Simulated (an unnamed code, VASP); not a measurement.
# Cross-check of MoS2 between VASP and the unnamed code

Wanted: the spread between two codes on one cell, functional and k mesh. The cell is taken from a series of runs on this material, whose earlier steps may have relaxed, scaled, displaced or heated it; both programs get it as it stands.

Calculated with the unnamed code; plane waves, with VASP 6.6.1 beside it; PBEsol.

## Step 1: Set-up

The cell holds 3 atoms: 1 Mo and 2 S. Its edges and angles: a = 3.112 Å, b = 3.089 Å, c = 29.504 Å, α = 90.0°, β = 90.0°, γ = 120.2°. Vacuum lies along c.

## Step 2: unnamed code: zone-centre phonons, PBEsol, pair 1

The unnamed code runs on its PAW soft_1 files.

Second derivatives magnify differences that forces hide, and they need a tight electronic threshold.

Contents of input.yaml:

```yaml
crystal:
  lattice:
    - [3.112039593, 0.0, 0.0]
    - [-1.5560197965, 2.6681542917, 0.0]
    - [0.0, 0.0, 29.504]
  atoms:
    - { symbol: Mo, position: [0.0, 0.0, 0.3389370933] }
    - { symbol: S, position: [0.3344962006, 0.6689924012, 0.3936665112] }
    - { symbol: S, position: [0.6655037994, 0.3310075988, 0.2842076754] }
  periodic: [true, true, false]
kpoints:
  mp_grid: { grid: [15, 15, 1] }
hamiltonian:
  xc: pbesol
  pseudopotentials: { kind: paw, paw: { folder: soft_1 }, xc_functional: pbe }
scf:
  occupations: { method: methfessel_paxton, width: 0.2 }
output:
  eigenvalues: true
phonons:
  method: dfpt
```

Run with:

```bash
> dft run input.yaml --threads 4 --pin off --max-ram 16384MiB --backend cpu --events-out ev --progress --plain --runs-dir out
```

Numbers of over 12 decimals in the logs are rounded to 6 here.

Log:

```text
Warning: crystal.symmetry: narrowed to the stabiliser of the run's FFT grids — unitary ops 4 → 2. A phonons.method: dfpt run fills in the rows of the dynamical matrix that it does not solve by its symmetry operations, which is exact only for operations that map its FFT grids onto themselves: filled in by any other, the frequencies could depend on the order in which like atoms are typed, or, by more than the grids' own error, on where the crystal sits among the grids' points. Excluded: 2 operations. The run can therefore solve more perturbations, solve them on more k-points, or both, and cost more. [rest of the remark cut]
Engine: dft, aarch64-unknown-linux-gnu
Pseudopotentials: kind: paw
Pseudopotential: Mo, paw, valence charge 14, recommended cutoff 420 eV (normal), soft_1/Mo.paw
Pseudopotential: S, paw, valence charge 6, recommended cutoff 420 eV (normal), soft_1/S.paw
Functional definition: PBEsol
  exchange = pbesol_x
  correlation = pbesol_c
Crystal: 3 atoms, lattice volume = 244.984 Å³
Basis set: ecut = 420 eV, 4775 PW (Γ), exchange–correlation on 48×48×400 points (8 copies of the dense FFT grid, shifted against one another)
Bands: 17, of which v1, the nominal top of the filled ones, is band 13 counted from 1 (12 counted from 0)
Symmetry: 4 space group operations
k-points: 64 of 225 (irreducible under 2 space group operations, time reversal used)
Non-local potential: Mo, projectors of the file, l = 0: 3, l = 1: 2, l = 2: 2, l = 3: 1
Non-local potential: S, projectors of the file, l = 0: 2, l = 1: 2, l = 2: 1
PAW form: soft (Blöchl's): semilocal exchange-correlation on the pseudo side does not see the compensation charge
PAW frozen core: Mo, regenerated for the run's functional, and the local potential with it (the file was generated under x = pbe(κ = 0.804, μ = 0.219515), c = pbe(β = 0.066725))
PAW frozen core: S, regenerated for the run's functional, and the local potential with it (the file was generated under x = pbe(κ = 0.804, μ = 0.219515), c = pbe(β = 0.066725))
PAW one-centre angular grid: Mo, 590 points (default); XC on 64 Gauss nodes
PAW one-centre angular grid: S, 110 points (default); XC on 64 Gauss nodes
Initial density: superposition of atomic densities (neutral atoms: chi_scale 0, normalization atom)
Initial wavefunctions: pseudopotential atomic-orbital guess
Functional: x = pbesol(κ = 0.804, μ = 0.123457), c = pbesol(β = 0.046)
SCF iter   1: F=—  HF=-6670.771489 eV  |F-HF|=—  |Δ(HF+E_count)|=         —  Δρ=4.08e-2  dr2=6.48e0  ethr=3.10e-3  ⟨swp⟩=16.1  Hψ=11969  notcnv=0
preconditioner: auto → LDOS  [metal: Δε(μ)=0.045 eV  Ē_g=8.852 eV  σ=0.200 eV  W_gap=0.19  n_scr=16 (ndim 8)  ℏωp=10.1 eV  f_vac=0.752  D(μ)=1.49/eV (n_scr^D=8)  β→1.0]
SCF iter   2: F=—  HF=-6669.791828 eV  |F-HF|=—  |Δ(HF+E_count)|=   9.80e-1  S|Δr|=    0.00e0  Δρ=2.59e-2  dr2=1.78e0  ethr=3.10e-3  ⟨swp⟩=4.6  Hψ=4003  notcnv=0
SCF iter   3: F=—  HF=-6669.337050 eV  |F-HF|=—  |Δ(HF+E_count)|=   4.55e-1  S|Δr|=    0.00e0  Δρ=5.30e-3  dr2=9.70e-2  ethr=3.10e-3  ⟨swp⟩=3.3  Hψ=3082  notcnv=0
SCF iter   4: F=—  HF=-6669.317286 eV  |F-HF|=—  |Δ(HF+E_count)|=   1.98e-2  S|Δr|=    0.00e0  Δρ=6.60e-4  dr2=1.07e-3  ethr=3.73e-4  ⟨swp⟩=3.6  Hψ=2777  notcnv=0
SCF iter   5: F=—  HF=-6669.317545 eV  |F-HF|=—  |Δ(HF+E_count)|=   2.59e-4  S|Δr|=    0.00e0  Δρ=2.48e-4  dr2=3.35e-4  ethr=4.13e-6  ⟨swp⟩=3.7  Hψ=2741  notcnv=0
SCF iter   6: F=—  HF=-6669.317528 eV  |F-HF|=—  |Δ(HF+E_count)|=   1.74e-5  S|Δr|=    0.00e0  Δρ=5.09e-5  dr2=3.75e-6  ethr=1.29e-6  ⟨swp⟩=3.1  Hψ=1818  notcnv=0
SCF iter   7: F=—  HF=-6669.317537 eV  |F-HF|=—  |Δ(HF+E_count)|=   9.78e-6  S|Δr|=    0.00e0  Δρ=1.27e-5  dr2=4.76e-7  ethr=1.44e-8  ⟨swp⟩=4.1  Hψ=2986  notcnv=0
SCF iter   8: F=—  HF=-6669.317457 eV  |F-HF|=—  |Δ(HF+E_count)|=   8.08e-5  S|Δr|=    0.00e0  Δρ=2.61e-6  dr2=1.75e-8  ethr=1.83e-9  ⟨swp⟩=3.2  Hψ=2354  notcnv=0
SCF iter   9: F=—  HF=-6669.317457 eV  |F-HF|=—  |Δ(HF+E_count)|=   3.72e-8  S|Δr|=    0.00e0  Δρ=6.73e-7  dr2=9.11e-10  ethr=6.74e-11  ⟨swp⟩=4.0  Hψ=2682  notcnv=0
SCF iter  10: F=—  HF=-6669.317457 eV  |F-HF|=—  |Δ(HF+E_count)|=   3.16e-9  S|Δr|=    0.00e0  Δρ=9.49e-8  dr2=2.77e-11  ethr=3.50e-12  ⟨swp⟩=3.6  Hψ=2616  notcnv=0
SCF iter  11: F=-6669.317457 eV  HF=-6669.317457 eV  |F-HF|=6.18e-11  |Δ(HF+E_count)|=  5.13e-10  S|Δr|=    0.00e0  Δρ=3.21e-8  dr2=4.91e-12  ethr=1.00e-12  ⟨swp⟩=15.3  Hψ=10048  notcnv=0
SCF 1 converged in 11 iterations: F = -6669.317457 eV  dr2 = 4.91e-12
  greatest PAW one-centre occupation: 0.999 electrons in one spin orbital (limit 2), on the Mo atom at site 0 (counted from 0), in its partial waves of l = 0
DFPT response loops at Γ: preconditioner auto → none (partly filled bands, converged f_vac=0.759); β = 0.50; Broyden in place of MSR1
SCF converged after 11 iterations
Stability not checked: this state was not tested for a lower state beside it, because cold or Methfessel-Paxton smearing, or corrected tetrahedra, fill the levels in a way that the test cannot read (fill_not_monotonic; see scf.lower_state_search)
Free energy (F): -6669.317457 eV
Harris-Foulkes:  -6669.317457 eV  (|F-HF|=6.18e-11)
Internal energy: -6669.317367 eV  (E = F + TS)
E sigma→0 (E₀):  -6669.317434 eV
Entropy (-TS):   -0.000089 eV (-0.030 meV/atom)
Fermi energy:    -5.079849 eV
--- Per-component energies (eV) ---
  E_band       = -577.170066
  E_kinetic    = 634.571748
  E_local      = -45333.495611  (includes V_loc(G=0)·N_el)
  E_nonlocal   = 219.431132
  E_hartree    = 22233.521241
  E_xc         = -351.532471
  E_vxc        = -384.770515  (∫ρ·V_xc dr)
  E_paw        = -4338.707075  (= ΣΔE_a)
  E_vpaw       = -179.949617  (= ΣTr[D̂ρ^β])
  E_aug_tail   = 0.000042  (compensation charges beyond the density's cutoff)
  E_ewald      = 20266.560429
  E_core_change = 0.333199  (= ΣΔE_core)
  E_smearing   = -0.000089  (= −TS)
  E_closure    = -0.000000  (closes the sum)
  Σ components = -6669.317457   (vs F -6669.317457, Δ=0.00e0)
--- Band table (eV; the first three rows and the last of 64) ---
  k-point 0: bands = [... 9 lower, -8.3395, -6.4025, -5.9945, -5.8872, -5.0443, -4.9625, -1.7800, -1.7442]
  k-point 1: bands = [... 9 lower, -7.9682, -6.5036, -6.2551, -6.1678, -4.9150, -4.8090, -2.0121, -1.8233]
  k-point 2: bands = [... 9 lower, -7.7597, -7.1821, -6.6644, -6.2999, -4.8449, -4.4686, -2.4976, -1.8933]
  k-point 63: bands = [... 9 lower, -9.3197, -9.0642, -8.0472, -5.4563, -4.9118, -3.1851, -2.9151, -0.9849]
--- Phonons (Γ-DFPT): 9 representative perturbations + reference, on 64 of 225 k-points (Σ response iterations 43) ---
  ASR residual: 9.340e-5 → 0.000e0 eV/Å²; symmetrization residual: 9.168e-6 eV/Å²
  The last average, over the group as it would stand without the narrowing to the FFT grids, took up to 1.617e-6 eV/Å² of the zone centre's force constants
  ASR residual per site (eV/Å²): 9.34e-5 1.27e-5 1.33e-5
  Γ frequencies (cm⁻¹): 0.00 0.00 0.00 245.36 252.14 263.55 264.72 369.23 400.80
  non-analytic LO–TO correction: not included (Born effective charges unavailable; polar crystals: no LO–TO splitting at Γ)
```

The job ended after 66 s (4 threads of Arm Neoverse V2, shared host; peak memory 1.2 GiB).

The column dr2 measures how far the density is from self-consistency, as an energy; F and HF (Harris–Foulkes) agree once it is small.

(Part 1 of 3 ends here.)

[Lines on the potential files, build, host, timing and source positions are cut from VASP's logs without a mark.]

[Logs are printed without paths, hosts, clocks, repeated set-up lines and the standing remarks that a program may print on its own settings, such as how far it seeks lower states.]

[Hosts, paths, dates, database ids (printed as entryN), source tags and the programs' standing remarks are cut or masked in the printed files.]

[VASP runs that did not converge can be left out without a line of their own.]
